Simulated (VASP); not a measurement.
# AgPt3 (Pm-3m) in VASP: vibrations by perturbation theory with LDA

Aim: the vibrations by perturbation theory of AgPt3 with LDA.

All numbers are computed with VASP 6.6.1; they aren't measurements. Logs are shortened: lines on timing, memory, paths and dates and some standing lists are left out, and cuts for length are marked.

## (1) The cell of the first run

The structure is cubic, space group Pm-3m (No. 221). The conventional cell has a = 3.939 Å, b = 3.939 Å, c = 3.939 Å, α = 90.00°, β = 90.00°, γ = 90.00°. Within 3.7 Å of Ag (site symmetry m-3m) lie 12 Pt at 2.79 Å. Within 3.7 Å of Pt (site symmetry 4/mmm) lie 4 Ag at 2.79 Å and 8 Pt at 2.79 Å.

## (2) Vibrations by perturbation theory, LDA (15.28 Å³/atom)

Contents of INCAR:

```
PREC = Accurate ; ENCUT = 520
EDIFF = 1E-8 ; ISMEAR = -1
SIGMA = 0.15 ; LREAL = F
LASPH = T ; NELM = 60
ALGO = Fast ; ISIF = 2
LWAVE = F ; LCHARG = F
GGA = CA ; IBRION = 8
NSW = 1
```

Contents of KPOINTS:

```
regular mesh
0
Gamma
  12 12 12
```

Contents of POSCAR:

```
AgPt3
1.0
    3.9391366703      0.0000000000      0.0000000000
    0.0000000000      3.9391366703      0.0000000000
    0.0000000000      0.0000000000      3.9391366703
Ag Pt
1 3
Direct
    0.0000000000      0.0000000000      0.0000000000
    0.0000000000      0.5000000000      0.5000000000
    0.5000000000      0.0000000000      0.5000000000
    0.5000000000      0.5000000000      0.0000000000
```

Potentials or basis: VASP PAW LDA potentials, release 64 (Ag, Pt).

Command:

```sh
cat potpaw_LDA.64/Ag/POTCAR potpaw_LDA.64/Pt/POTCAR > POTCAR
mpirun -np 1 vasp_std > vasp.out
```

OUTCAR:

```text
PREC = Accurate
   ENCUT = 520
   EDIFF = 1E-8
   ISMEAR = -1
   LREAL = F
   LASPH = T
   NELM = 60
   ISIF = 2
   GGA = CA
   IBRION = 8
   NSW = 1

 ion  position               nearest neighbor table
   1  0.000  0.000  0.000-   2 2.79   3 2.79   4 2.79   2 2.79   3 2.79   2 2.79   4 2.79   2 2.79
                             3 2.79   4 2.79   3 2.79   4 2.79
   2  0.000  0.500  0.500-   1 2.79   3 2.79   4 2.79   1 2.79   4 2.79   1 2.79   3 2.79   1 2.79
                             3 2.79   4 2.79   4 2.79   3 2.79
   3  0.500  0.000  0.500-   1 2.79   2 2.79   4 2.79   1 2.79   4 2.79   2 2.79   4 2.79   4 2.79
                             1 2.79   2 2.79   1 2.79   2 2.79
   4  0.500  0.500  0.000-   1 2.79   2 2.79   3 2.79   2 2.79   3 2.79   1 2.79   3 2.79   3 2.79
                             1 2.79   2 2.79   2 2.79   1 2.79

  LATTYP: Found a simple cubic cell.
 ALAT       =     3.9391366703

  Lattice vectors:

 A1 = (   3.9391366703,   0.0000000000,   0.0000000000)
 A2 = (   0.0000000000,   3.9391366703,   0.0000000000)
 A3 = (   0.0000000000,   0.0000000000,   3.9391366703)

Analysis of symmetry for initial positions (statically):
=====================================================================
 Subroutine PRICEL returns:
 Original cell was already a primitive cell.

 Routine SETGRP: Setting up the symmetry group for a
 simple cubic supercell.

 Subroutine GETGRP returns: Found 48 space group operations
 (whereof 48 operations were pure point group operations)
 out of a pool of 48 trial point group operations.

The static configuration has the point symmetry O_h .

Analysis of symmetry for dynamics (positions and initial velocities):
=====================================================================
 Subroutine PRICEL returns:
 Original cell was already a primitive cell.

 Routine SETGRP: Setting up the symmetry group for a
 simple cubic supercell.
[... 856 lines left out ...]

[... ionic steps 5 to 6 ...]

--------------------------------------- Ionic step        7  -------------------------------------------

------------------------ aborting loop because EDIFF is reached ----------------------------------------

--------------------------------------- Ionic step        8  -------------------------------------------

 Free energy of the ion-electron system (eV)
  ---------------------------------------------------
  ---------------------------------------------------
  free energy    TOTEN  =        -0.25650595 eV

  energy without entropy =       -0.25650594

------------------------ aborting loop because EDIFF is reached ----------------------------------------

 INTERNAL STRAIN TENSOR  FOR ION    2  DIRECTION 2   (eV/Angst):
 -----------------------------------------------------------------------------
     0.02240  0.00000  0.00000
     0.00000 -0.00097  0.00000
     0.00000  0.00000  0.01185

 INTERNAL STRAIN TENSOR FOR ION    4 for displacements in x,y,z  (eV/Angst):
          X           Y           Z          XY          YZ          ZX
  --------------------------------------------------------------------------------
  x     0.00000     0.00000     0.00000     0.00000     0.00000     0.00000
  y     0.00000     0.00000     0.00000     0.00000     0.00000     0.00000
  z     0.00000     0.00000     0.00000     0.00000     0.00000     0.00000

 SECOND DERIVATIVES (NOT SYMMETRIZED)
 ------------------------------------
               1X          1Y          1Z          2X          2Y          2Z          3X          3Y          3Z          4X          4Y          4Z
  1X   -10.640002    0.000000    0.000000   -0.924061    0.000000   -0.000000    5.782032    0.000000    0.000000    5.782032   -0.000000    0.000000
  1Y    -0.000000  -10.640002    0.000000    0.000000    5.782032   -0.000000   -0.000000   -0.924061    0.000000    0.000000    5.782032    0.000000
  1Z     0.000000    0.000000  -10.640002    0.000000    0.000000    5.782032   -0.000000    0.000000    5.782032    0.000000   -0.000000   -0.924061
  2X    -0.922842    0.000000   -0.000000   -9.736900   -0.000000    0.000000    5.329871    0.000000   -0.000000    5.329871   -0.000000   -0.000000
  2Y     0.000000    5.778928    0.000000    0.000000  -10.651853    0.000000    0.000000    5.331254    0.000000    0.000000   -0.458330    0.000000
  2Z     0.000000    0.000000    5.778928    0.000000    0.000000  -10.651853    0.000000    0.000000   -0.458330    0.000000    0.000000    5.331254
  3X     5.778928    0.000000    0.000000    5.331254    0.000000    0.000000  -10.651853    0.000000    0.000000   -0.458330    0.000000    0.000000
  3Y     0.000000   -0.922842   -0.000000    0.000000    5.329871    0.000000    0.000000   -9.736900    0.000000   -0.000000    5.329871   -0.000000
  3Z     0.000000    0.000000    5.778928    0.000000    0.000000   -0.458330    0.000000    0.000000  -10.651853    0.000000    0.000000    5.331254
  4X     5.778928    0.000000    0.000000    5.331254    0.000000    0.000000   -0.458330    0.000000    0.000000  -10.651853    0.000000    0.000000
  4Y     0.000000    5.778928    0.000000    0.000000   -0.458330    0.000000    0.000000    5.331254    0.000000    0.000000  -10.651853    0.000000
  4Z     0.000000    0.000000   -0.922842    0.000000   -0.000000    5.329871   -0.000000    0.000000    5.329871    0.000000    0.000000   -9.736900

 Eigenvectors and eigenvalues of the dynamical matrix
 ----------------------------------------------------

   1 f  =    5.976668 THz    37.552515 2PiTHz  199.360198 cm-1    24.717503 meV
             X         Y         Z           dx          dy          dz
      0.000000  0.000000  0.000000     0.451186   -0.551375   -0.226691
      0.000000  1.969568  1.969568     0.174671    0.311691    0.128148
      1.969568  0.000000  1.969568    -0.255055   -0.213457    0.128148
      1.969568  1.969568  0.000000    -0.255055    0.311691   -0.087760
[... 71 lines left out ...]
  12 f/i=    0.000492 THz     0.003090 2PiTHz    0.016403 cm-1     0.002034 meV
             X         Y         Z           dx          dy          dz
      0.000000  0.000000  0.000000    -0.149685   -0.124878   -0.342865
      0.000000  1.969568  1.969568    -0.201367   -0.167978   -0.461200
      1.969568  0.000000  1.969568    -0.201346   -0.167995   -0.461200
      1.969568  1.969568  0.000000    -0.201346   -0.167978   -0.461247

--------------------------------------------------------------------------------------------------------

 ELASTIC MODULI CONTR FROM IONIC RELAXATION (kBar)
 Direction    XX          YY          ZZ          XY          YZ          ZX
 --------------------------------------------------------------------------------
 XX           0.0000      0.0000      0.0000      0.0000      0.0000      0.0000
 YY           0.0000      0.0000      0.0000      0.0000      0.0000      0.0000
 ZZ           0.0000      0.0000      0.0000      0.0000      0.0000      0.0000
 XY           0.0000      0.0000      0.0000      0.0000      0.0000      0.0000
 YZ           0.0000      0.0000      0.0000      0.0000      0.0000      0.0000
 ZX           0.0000      0.0000      0.0000      0.0000      0.0000      0.0000
 --------------------------------------------------------------------------------
```

OSZICAR:

```text
N       E                     dE             d eps       ncg     rms          rms(c)
DAV:   1     0.266303122520E+03    0.26630E+03   -0.21098E+04  4040   0.164E+03
DAV:   2    -0.210093539209E+02   -0.28731E+03   -0.28151E+03  4864   0.359E+02
DAV:   3    -0.278601539790E+02   -0.68508E+01   -0.67584E+01  4368   0.580E+01
DAV:   4    -0.279272294377E+02   -0.67075E-01   -0.66940E-01  4448   0.557E+00
[... 61 lines left out ...]
RMM:   9    -0.256506536648E+00    0.41621E-05   -0.47592E-08 25549   0.496E-04    0.402E-05
RMM:  10    -0.256506243468E+00    0.29318E-06   -0.12521E-07 25571   0.121E-04    0.365E-05
RMM:  11    -0.256506008903E+00    0.23457E-06   -0.16093E-07 25389   0.551E-05    0.111E-05
RMM:  12    -0.256505947177E+00    0.61725E-07   -0.54502E-08 26154   0.387E-05    0.383E-06
RMM:  13    -0.256505945022E+00    0.21550E-08   -0.34275E-08 26276   0.177E-05    0.353E-06
 Linear response finished
```

Run time: 36 min. Hardware: 1 thread of Oxide Virtual Turin-like, shared host; peak memory 0.98 GiB.

What came out:

| Quantity | Value |
| --- | --- |
| Highest phonon frequency at Γ | 199 cm⁻¹ |

Phonon frequencies in cm⁻¹ (negative: imaginary):
| q point | frequencies |
| --- | --- |
| (0.000, 0.000, 0.000) | 0 0 0 119 119 119 127 127 127 199 199 199 |

Caveat: the cell stands under pressure or tension, which shifts response properties; spin-orbit coupling is left out, which moves the levels of the heavy elements.

A closer look at the VASP input:

There is a warning in the output of the VASP run above:

```
Your highest band is occupied at some k-points! Unless you are
performing a calculation for an insulator or semiconductor, without
unoccupied bands, you have included TOO FEW BANDS!! Please increase
the parameter NBANDS in file INCAR to ensure that the highest band
is unoccupied at all k-points. It is always recommended to include
a few unoccupied bands to accelerate the convergence of
molecular-dynamics runs (even for insulators or semiconductors),
since the presence of unoccupied bands improves wavefunction
prediction and helps to suppress 'band-crossings'.
```

With 24 bands the highest one wasn't always empty. A run without an empty band can't tell whether further states should be occupied, and if they should, its results are off.

So the calculation was run again with this line in the INCAR, and nothing else changed:

```
NBANDS = 34
```

The warning no longer appears.

|  | first run | second run |
| --- | --- | --- |
| lowest mode of the calculated cell (cm⁻¹) | 0 | 0 |
| highest mode of the calculated cell (cm⁻¹) | 199 | 199 |

Here the values hardly move, which could only be known by checking.

Both runs used VASP 6.6.1, the later one in a build with local bug fixes. The second took 17 min on one core of an Intel Xeon 6975P-C, on a shared host.
